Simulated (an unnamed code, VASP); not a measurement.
# GaN: VASP beside the unnamed code

One calculation is typed for both programs; each brings its own data sets. How far apart do they land? The cell is taken from a series of runs on this material, whose earlier steps may have relaxed, scaled, displaced or heated it; both programs get it as it stands.

Calculated with the unnamed code; plane waves, with VASP 6.6.1 beside it; PBE.

## Step 1: Set-up

The cell holds 2 atoms: 1 Ga and 1 N. Cell: a = 3.308 Å, b = 3.308 Å, c = 23.800 Å, α = 90.0°, β = 90.0°, γ = 120.0°. Vacuum lies along c.

Coordinates:

```xyz
2
Lattice="3.3085 0.0000 0.0000 -1.6542 2.8652 0.0000 0.0000 0.0000 23.8000" Properties=species:S:1:pos:R:3
Ga    0.0000    1.9102   10.0000
N     1.6542    0.9551   10.0000
```

## Step 2: VASP: zone-centre phonons, PBE, pair 1

Second derivatives magnify differences that forces hide, and they need a tight electronic threshold.

Lines of VASP's logs that name or quote its potential files are left out.

The input, INCAR:

```
SYSTEM = GaN
PREC = Accurate
ENCUT = 600
EDIFF = 1E-08
NELM = 120
ISMEAR = 0
SIGMA = 0.01
LREAL = .FALSE.
ALGO = Normal
GGA = PE
NBANDS = 15
LORBIT = 11
LWAVE = .FALSE.
LCHARG = .FALSE.
ISIF = 2
LDIPOL = .TRUE.
IDIPOL = 3
DIPOL = 0.5 0.5 0.42
LVHAR = .TRUE.
IBRION = 8
LASPH = .TRUE.
GGA_COMPAT = .FALSE.
EFERMI = MIDGAP
NELMDL = -8
KPAR = 2
```

The input, POSCAR:

```
GaN
1.0
    3.3084887855      0.0000000000      0.0000000000
   -1.6542443928      2.8652353364      0.0000000000
    0.0000000000      0.0000000000     23.8000000000
Ga N
1 1
Direct
    0.3333333333      0.6666666667      0.4201680672
    0.6666666667      0.3333333333      0.4201680672
```

The input, KPOINTS:

```
Automatic mesh
0
Gamma
9 9 1
0 0 0
```

The projector-augmented-wave data sets are Ga_d and N (PBE family, release 64).

On the command line:

```console
$ mpirun -np 2 vasp_std
```

Numbers of over 12 decimals in the logs are rounded to 6 here.

What it wrote:

```text
[banner, memory and clock lines left out]
running    2 mpi-ranks, on    1 nodes
 distrk:  each k-point on    1 cores,    2 groups
 distr:  one band on    1 cores,    1 groups

 POSCAR found type information on POSCAR GaN
 POSCAR found :  2 types and       2 ions
 LDA part: xc-table for (Slater+PW92), standard interpolation
 POSCAR, INCAR and KPOINTS ok, starting setup
 FFT: planning ... GRIDC
 FFT: planning ... GRID_SOFT
 FFT: planning ... GRID
 WAVECAR not read
 entering main loop
       N       E                     dE             d eps       ncg     rms          rms(c)
DAV:   1     0.116818822201E+03    0.11682E+03   -0.79610E+03   368   0.104E+03
DAV:   2     0.685576460555E+01   -0.10996E+03   -0.10039E+03   498   0.219E+02
DAV:   3    -0.131285488004E+02   -0.19984E+02   -0.19714E+02   432   0.887E+01
DAV:   4    -0.140667317082E+02   -0.93818E+00   -0.93643E+00   474   0.245E+01
DAV:   5    -0.140779811470E+02   -0.11249E-01   -0.11249E-01   460   0.245E+00
DAV:   6    -0.140783375053E+02   -0.35636E-03   -0.35636E-03   494   0.422E-01
DAV:   7    -0.140783439547E+02   -0.64494E-05   -0.64495E-05   452   0.464E-02
DAV:   8    -0.140783444423E+02   -0.48764E-06   -0.48762E-06   544   0.102E-02    0.858E+00
DAV:   9    -0.114157110431E+02    0.26626E+01   -0.11692E+01   576   0.475E+01    0.315E+00
DAV:  10    -0.114213799421E+02   -0.56689E-02   -0.78844E-01   430   0.915E+00    0.218E+00
DAV:  11    -0.113954669141E+02    0.25913E-01   -0.39686E-01   518   0.910E+00    0.152E+00
DAV:  12    -0.113680629324E+02    0.27404E-01   -0.10012E-01   573   0.529E+00    0.545E-01
DAV:  13    -0.113691546243E+02   -0.10917E-02   -0.70895E-03   486   0.918E-01    0.337E-01
DAV:  14    -0.113642028372E+02    0.49518E-02   -0.11050E-02   513   0.142E+00    0.192E-01
[...]
DAV:  22    -0.113659059863E+02   -0.37920E-04   -0.43334E-06   477   0.222E-02    0.198E-03
DAV:  23    -0.113659128006E+02   -0.68144E-05   -0.44662E-07   461   0.513E-03    0.173E-03
DAV:  24    -0.113659160293E+02   -0.32287E-05   -0.21986E-07   462   0.665E-03    0.295E-04
DAV:  25    -0.113659164212E+02   -0.39193E-06   -0.27275E-08   401   0.125E-03    0.319E-04
DAV:  26    -0.113659165936E+02   -0.17238E-06   -0.25606E-09   327   0.559E-04    0.930E-05
DAV:  27    -0.113659166258E+02   -0.32247E-07   -0.12433E-09   327   0.250E-04    0.878E-06
DAV:  28    -0.113659166367E+02   -0.10842E-07   -0.28669E-10   306   0.173E-04    0.795E-06
DAV:  29    -0.113659166389E+02   -0.21969E-08   -0.39554E-11   334   0.945E-05
   1 F= -.11365917E+02 E0= -.11365917E+02  d E =0.000000E+00
 Linear response reoptimize wavefunctions to high precision
DAV:   1    -0.113659166393E+02   -0.39563E-09   -0.73962E-12   306   0.640E-05
DAV:   2    -0.113659166392E+02    0.34561E-10    0.95143E-12   376   0.332E-05
 Linear response DOF=           4
 Linear response progress:
  Degree of freedom:   1/  4
       N       E                     dE             d eps       ncg     rms          rms(c)
RMM:   1    -0.164802905536E+00   -0.16480E+00   -0.18075E-03  1600   0.776E+00
RMM:   2    -0.161869558162E+00    0.29333E-02   -0.38113E-02  2235   0.147E+00    0.716E-02
RMM:   3    -0.161590469020E+00    0.27909E-03   -0.24330E-03  2402   0.378E-01    0.428E-02
RMM:   4    -0.161211563760E+00    0.37891E-03   -0.28278E-04  2496   0.130E-01    0.754E-03
RMM:   5    -0.161156820482E+00    0.54743E-04   -0.19948E-06  2603   0.450E-02    0.311E-03
RMM:   6    -0.161157644729E+00   -0.82425E-06   -0.41552E-06  2569   0.176E-02    0.644E-04
RMM:   7    -0.161157186345E+00    0.45838E-06   -0.14224E-06  2691   0.700E-03    0.421E-04
RMM:   8    -0.161158220583E+00   -0.10342E-05   -0.46856E-07  2516   0.313E-03    0.105E-04
RMM:   9    -0.161157797111E+00    0.42347E-06   -0.49189E-08  2637   0.140E-03    0.295E-05
RMM:  10    -0.161157772589E+00    0.24522E-07   -0.90911E-08  2628   0.698E-04    0.141E-05
RMM:  11    -0.161157678205E+00    0.94384E-07   -0.61813E-08  2643   0.393E-04    0.351E-06
RMM:  12    -0.161157698286E+00   -0.20081E-07   -0.54067E-08  2693   0.242E-04    0.277E-06
RMM:  13    -0.161157720307E+00   -0.22021E-07    0.38910E-08  2617   0.174E-04    0.727E-07
RMM:  14    -0.161157721082E+00   -0.77466E-09    0.11350E-08  2656   0.139E-04    0.642E-07
 first order change of Fermi-energy  -0.15831E-03
 force on displaced ion       1 direction 1 : -15.379   0.002   0.000
 Linear response progress:
  Degree of freedom:   2/  4
       N       E                     dE             d eps       ncg     rms          rms(c)
RMM:   1    -0.171709695179E+00   -0.17171E+00    0.59987E-01   553   0.105E+01
RMM:   2    -0.172700648925E+00   -0.99095E-03   -0.21801E-02   682   0.103E+00    0.144E-01
RMM:   3    -0.167817085594E+00    0.48836E-02   -0.51962E-03   657   0.466E-01    0.663E-02
RMM:   4    -0.165893827480E+00    0.19233E-02   -0.39035E-03   675   0.342E-01    0.394E-02
RMM:   5    -0.166386219024E+00   -0.49239E-03   -0.33070E-04   721   0.953E-02    0.107E-02
RMM:   6    -0.166483847258E+00   -0.97628E-04   -0.16873E-04   702   0.538E-02    0.904E-03
RMM:   7    -0.166623138526E+00   -0.13929E-03   -0.13638E-04   751   0.388E-02    0.492E-03
RMM:   8    -0.166671628426E+00   -0.48490E-04   -0.16255E-05   716   0.154E-02    0.281E-03
RMM:   9    -0.166690076374E+00   -0.18448E-04   -0.28472E-05   741   0.168E-02    0.218E-03
RMM:  10    -0.166687335040E+00    0.27413E-05   -0.29766E-06   710   0.570E-03    0.106E-03
RMM:  11    -0.166666153516E+00    0.21182E-04   -0.27227E-06   727   0.520E-03    0.375E-04
RMM:  12    -0.166661664534E+00    0.44890E-05   -0.78260E-07   761   0.211E-03    0.259E-04
RMM:  13    -0.166654434881E+00    0.72297E-05   -0.28043E-07   763   0.125E-03    0.704E-05
RMM:  14    -0.166653729250E+00    0.70563E-06   -0.15057E-07   767   0.451E-04    0.681E-05
RMM:  15    -0.166652207827E+00    0.15214E-05   -0.34602E-07   757   0.397E-04    0.138E-05
RMM:  16    -0.166652432312E+00   -0.22449E-06   -0.15607E-07   763   0.213E-04    0.121E-05
RMM:  17    -0.166653385925E+00   -0.95361E-06   -0.11420E-07   754   0.201E-04    0.913E-06
RMM:  18    -0.166654027681E+00   -0.64176E-06   -0.70349E-08   763   0.140E-04    0.557E-06
RMM:  19    -0.166654296001E+00   -0.26832E-06   -0.48129E-08   756   0.124E-04    0.307E-06
RMM:  20    -0.166654327183E+00   -0.31183E-07   -0.28432E-08   767   0.103E-04    0.246E-06
RMM:  21    -0.166654328824E+00   -0.16404E-08   -0.18550E-08   746   0.953E-05    0.148E-06
 first order change of Fermi-energy   0.19512E+00
 force on displaced ion       1 direction 3 :  -0.000   0.000   1.396
 Linear response progress:
  Degree of freedom:   3/  4
       N       E                     dE             d eps       ncg     rms          rms(c)
RMM:   1    -0.236466380664E+00   -0.23647E+00    0.12473E-01  2656   0.411E+00
RMM:   2    -0.227647825292E+00    0.88186E-02   -0.27464E-02  2141   0.128E+00    0.133E-01
RMM:   3    -0.229104605477E+00   -0.14568E-02   -0.42144E-03  2300   0.432E-01    0.719E-02
RMM:   4    -0.230409271382E+00   -0.13047E-02   -0.54823E-04  2262   0.176E-01    0.182E-02
RMM:   5    -0.230442281761E+00   -0.33010E-04   -0.39450E-05  2400   0.483E-02    0.488E-03
RMM:   6    -0.230408574598E+00    0.33707E-04   -0.29912E-06  2389   0.146E-02    0.180E-03
RMM:   7    -0.230404754535E+00    0.38201E-05   -0.52679E-07  2404   0.479E-03    0.417E-04
RMM:   8    -0.230401513873E+00    0.32407E-05   -0.50688E-08  2517   0.180E-03    0.963E-05
RMM:   9    -0.230402136639E+00   -0.62277E-06   -0.38830E-08  2444   0.622E-04    0.403E-05
RMM:  10    -0.230401871754E+00    0.26488E-06   -0.21956E-08  2619   0.278E-04    0.543E-06
RMM:  11    -0.230401899482E+00   -0.27728E-07   -0.13468E-08  2602   0.142E-04    0.335E-06
RMM:  12    -0.230401877362E+00    0.22119E-07    0.47289E-08  2652   0.109E-04    0.103E-06
RMM:  13    -0.230401890745E+00   -0.13383E-07    0.60921E-08  2680   0.931E-05    0.383E-07
RMM:  14    -0.230401888572E+00    0.21735E-08    0.16135E-08  2578   0.902E-05    0.453E-07
 first order change of Fermi-energy   0.27210E-03
 force on displaced ion       2 direction 1 : -15.398   0.003   0.000
 Linear response progress:
  Degree of freedom:   4/  4
       N       E                     dE             d eps       ncg     rms          rms(c)
RMM:   1    -0.249006637692E+00   -0.24901E+00    0.91580E-02   746   0.262E+00
RMM:   2    -0.248589023174E+00    0.41761E-03   -0.68810E-03   664   0.673E-01    0.102E-01
RMM:   3    -0.249617326127E+00   -0.10283E-02   -0.63381E-04   650   0.166E-01    0.520E-02
RMM:   4    -0.250753354412E+00   -0.11360E-02   -0.14037E-04   643   0.824E-02    0.137E-02
RMM:   5    -0.250931806774E+00   -0.17845E-03   -0.21370E-05   766   0.291E-02    0.270E-03
RMM:   6    -0.250967904945E+00   -0.36098E-04   -0.14153E-06   744   0.678E-03    0.179E-03
RMM:   7    -0.251017000967E+00   -0.49096E-04   -0.15327E-06   745   0.456E-03    0.675E-04
RMM:   8    -0.251055889537E+00   -0.38889E-04   -0.97556E-07   720   0.268E-03    0.470E-04
RMM:   9    -0.251054415239E+00    0.14743E-05   -0.41536E-07   775   0.151E-03    0.246E-04
RMM:  10    -0.251056237986E+00   -0.18227E-05   -0.32661E-07   776   0.112E-03    0.106E-04
RMM:  11    -0.251054390441E+00    0.18475E-05   -0.78286E-08   790   0.504E-04    0.656E-05
RMM:  12    -0.251052325262E+00    0.20652E-05   -0.41663E-08   776   0.380E-04    0.262E-05
RMM:  13    -0.251052006248E+00    0.31901E-06   -0.16167E-08   764   0.234E-04    0.191E-05
RMM:  14    -0.251052267352E+00   -0.26110E-06   -0.66999E-09   774   0.169E-04    0.106E-05
RMM:  15    -0.251052502946E+00   -0.23559E-06   -0.84632E-09   753   0.924E-05    0.459E-06
RMM:  16    -0.251052869405E+00   -0.36646E-06   -0.68153E-09   752   0.927E-05    0.432E-06
RMM:  17    -0.251053359470E+00   -0.49006E-06   -0.30533E-08   785   0.778E-05    0.155E-06
RMM:  18    -0.251053559285E+00   -0.19982E-06   -0.18265E-07   768   0.669E-05    0.784E-07
RMM:  19    -0.251053615299E+00   -0.56014E-07   -0.51404E-07   772   0.593E-05    0.591E-07
RMM:  20    -0.251053637941E+00   -0.22642E-07   -0.13541E-07   737   0.563E-05    0.180E-07
RMM:  21    -0.251053636694E+00    0.12470E-08   -0.43992E-07   671   0.548E-05    0.236E-07
RMM:  22    -0.251053638994E+00   -0.23000E-08   -0.15711E-07   663   0.542E-05    0.954E-08
 first order change of Fermi-energy   0.81037E-01
 force on displaced ion       2 direction 3 :  -0.000   0.000  -5.777
 Linear response finished
```

Hardware: 2 MPI ranks of Intel Xeon Platinum 8375C at 2.90GHz (Ice Lake), shared host.

OUTCAR, selected parts (step 2):

```text
ion  position               nearest neighbor table
   1  0.333  0.667  0.420-   2 1.91   2 1.91   2 1.91
   2  0.667  0.333  0.420-   1 1.91   1 1.91   1 1.91

  LATTYP: Found a hexagonal cell.
 ALAT       =     3.3084887855
 C/A-ratio  =     7.1936166459

 Subroutine GETGRP returns: Found 12 space group operations
 (whereof  6 operations were pure point group operations)

The static configuration has the point symmetry C_3v.
 The point group associated with its full space group is D_3h.

 Found     12 irreducible k-points:

   k-points           NKPTS =     12   k-points in BZ     NKDIM =     12   number of bands    NBANDS=     15

   dimension x,y,z NGX =    28 NGY =   28 NGZ =  192
   dimension x,y,z NGXF=    56 NGYF=   56 NGZF=  384

   ENCUT  =  600.0 eV  44.10 Ry    6.64 a.u.   6.61  6.61 47.53*2*pi/ulx,y,z

   NELECT =      18.0000    total number of electrons

 k-points in reciprocal lattice and weights: Automatic mesh
   0.00000000  0.00000000  0.00000000       0.012
   0.11111111  0.00000000  0.00000000       0.074
   0.22222222 -0.00000000  0.00000000       0.074
   0.33333333  0.00000000  0.00000000       0.074
   0.44444444 -0.00000000  0.00000000       0.074
   0.11111111  0.11111111  0.00000000       0.074
   0.22222222  0.11111111  0.00000000       0.148
   0.33333333  0.11111111  0.00000000       0.148
   0.44444444  0.11111111  0.00000000       0.074
   0.22222222  0.22222222  0.00000000       0.074
   0.33333333  0.22222222  0.00000000       0.148
   0.33333333  0.33333333  0.00000000       0.025

 dipolmoment           0.000000      0.000000     -0.000000 electrons x Angstroem

 average (electrostatic) potential at core
       1 -73.2592       2 -71.4729

  Total       -2.9366116     -2.9366116     -0.0350635      0.0000000      0.0000000      0.0000000
  in kB      -20.8540381    -20.8540381     -0.2489997      0.0000000      0.0000000      0.0000000
  external PRESSURE =     -13.9856920 kB  Pullay stress =       0.0000000 kB

  energy-cutoff  :      600.00
  volume of cell :      225.61
      direct lattice vectors                 reciprocal lattice vectors
     3.308488785  0.000000000  0.000000000     0.302252800  0.174505736  0.000000000
    -1.654244393  2.865235336  0.000000000     0.000000000  0.349011471  0.000000000
     0.000000000  0.000000000 23.800000000     0.000000000  0.000000000  0.042016807

 POSITION                                       TOTAL-FORCE (eV/Angst)
 -----------------------------------------------------------------------------------
     -0.00000      1.91016     10.00000         0.000000      0.000000      0.000000
      1.65424      0.95508     10.00000        -0.000000     -0.000000     -0.000000
 -----------------------------------------------------------------------------------
    total drift:                                0.000000     -0.000000     -0.000166

 Eigenvectors and eigenvalues of the dynamical matrix
 ----------------------------------------------------

   1 f  =   17.963537 THz   112.868231 2PiTHz  599.199091 cm-1    74.291186 meV
             X         Y         Z           dx          dy          dz
     -0.000000  1.910157 10.000000    -0.226021    0.340548    0.000000
      1.654244  0.955078 10.000000     0.504687   -0.760417    0.000000

   2 f  =   17.963537 THz   112.868231 2PiTHz  599.199091 cm-1    74.291186 meV
             X         Y         Z           dx          dy          dz
     -0.000000  1.910157 10.000000     0.340548    0.226021    0.000000
      1.654244  0.955078 10.000000    -0.760417   -0.504687    0.000000

   3 f  =   10.175643 THz    63.935450 2PiTHz  339.422910 cm-1    42.083059 meV
             X         Y         Z           dx          dy          dz
     -0.000000  1.910157 10.000000     0.000000    0.000000   -0.156072
      1.654244  0.955078 10.000000     0.000000    0.000000    0.987746

   4 f/i=    0.004092 THz     0.025712 2PiTHz    0.136500 cm-1     0.016924 meV
             X         Y         Z           dx          dy          dz
     -0.000000  1.910157 10.000000     0.870687   -0.273579    0.000000
      1.654244  0.955078 10.000000     0.389932   -0.122521    0.000000

   5 f/i=    0.004092 THz     0.025712 2PiTHz    0.136500 cm-1     0.016924 meV
             X         Y         Z           dx          dy          dz
     -0.000000  1.910157 10.000000     0.273579    0.870687    0.000000
      1.654244  0.955078 10.000000     0.122521    0.389932    0.000000

   6 f/i=    2.756843 THz    17.321756 2PiTHz   91.958387 cm-1    11.401382 meV
             X         Y         Z           dx          dy          dz
     -0.000000  1.910157 10.000000     0.000000    0.000000    0.987746
      1.654244  0.955078 10.000000     0.000000    0.000000    0.156072

 ELASTIC MODULI CONTR FROM IONIC RELAXATION (kBar)
 Direction    XX          YY          ZZ          XY          YZ          ZX
 --------------------------------------------------------------------------------
 XX         -39.1727     39.1727      0.0000      0.0000      0.0000      0.0000
 YY          39.1727    -39.1727     -0.0000      0.0000      0.0000     -0.0000
 ZZ           0.0000     -0.0000     -0.0000     -0.0000      0.0000     -0.0000
 XY           0.0000      0.0000     -0.0000    -39.1727      0.0000     -0.0000
 YZ           0.0000      0.0000      0.0000      0.0000     -0.0000      0.0000
 ZX           0.0000     -0.0000     -0.0000     -0.0000      0.0000     -0.0000
 --------------------------------------------------------------------------------

 vacuum level on the upper side and lower side of the slab         1.058         1.058
```

The gap is read on the k-mesh alone, so it is an upper bound where the band edges lie off the mesh. Energies printed during the response cycles are not total energies of the cell.

## A fault in the set-up: the dipole correction in a response run

The input of VASP's phonon run in step 2 combines linear response (IBRION = 8) with the dipole correction (LDIPOL). VASP doesn't warn of that, but in this version the combination can spoil the modes that move atoms along the normal. The modes show it: a free slab can be moved in any direction at no cost, so three of them must be zero, yet only two lie within 10 cm⁻¹ of zero.

The rerun leaves the dipole correction out. Changes to INCAR:

```diff
-LDIPOL = .TRUE.
-IDIPOL = 3
-DIPOL = 0.5 0.5 0.42
-LVHAR = .TRUE.
-KPAR = 2
+KPAR = 4
```

KPAR shares the k points among the ranks. Before and after:

| run | LDIPOL |
| --- | --- |
| first run | on |
| rerun | off |
| finite displacements | on |

The modes in cm⁻¹, with imaginary ones negative and each column sorted, so that a row need not be the same vibration throughout:

| no. | first run | rerun | finite displacements |
| --- | --- | --- | --- |
| 1 | -92.0 | -0.3 | -0.3 |
| 2 | -0.1 | -0.1 | -0.1 |
| 3 | -0.1 | -0.1 | -0.1 |
| 4 | 339.4 | 294.1 | 297.1 |
| 5 | 599.2 | 599.2 | 599.4 |
| 6 | 599.2 | 599.2 | 599.4 |

Finite displacements (IBRION = 6) are an independent check, and do work with the dipole correction. Row by row, the rerun and that check differ by at most 3.0 cm⁻¹. The first run was on 2 MPI ranks of Intel Xeon Platinum 8375C at 2.90GHz (Ice Lake), shared host. The new runs used another build of VASP 6.6.1, on 4 MPI ranks of AMD EPYC (Zen 3) in a virtual machine, shared host.

Row by row, the first run and the rerun differ most at no. 1 (-92.0 against -0.3 cm⁻¹) and no. 4 (339.4 against 294.1 cm⁻¹). The new values replace the first ones. The other numbers above are still those of the first settings.

(Continued in part 2 of 2.)

[Lines on the potential files, build, host, timing and source positions are cut from VASP's logs without a mark.]

[Logs are printed without paths, hosts, clocks, repeated set-up lines and the standing remarks that a program may print on its own settings, such as how far it seeks lower states.]

[Hosts, paths, dates, database ids (printed as entryN), source tags and the programs' standing remarks are cut or masked in the printed files.]

[VASP runs that did not converge can be left out without a line of their own.]
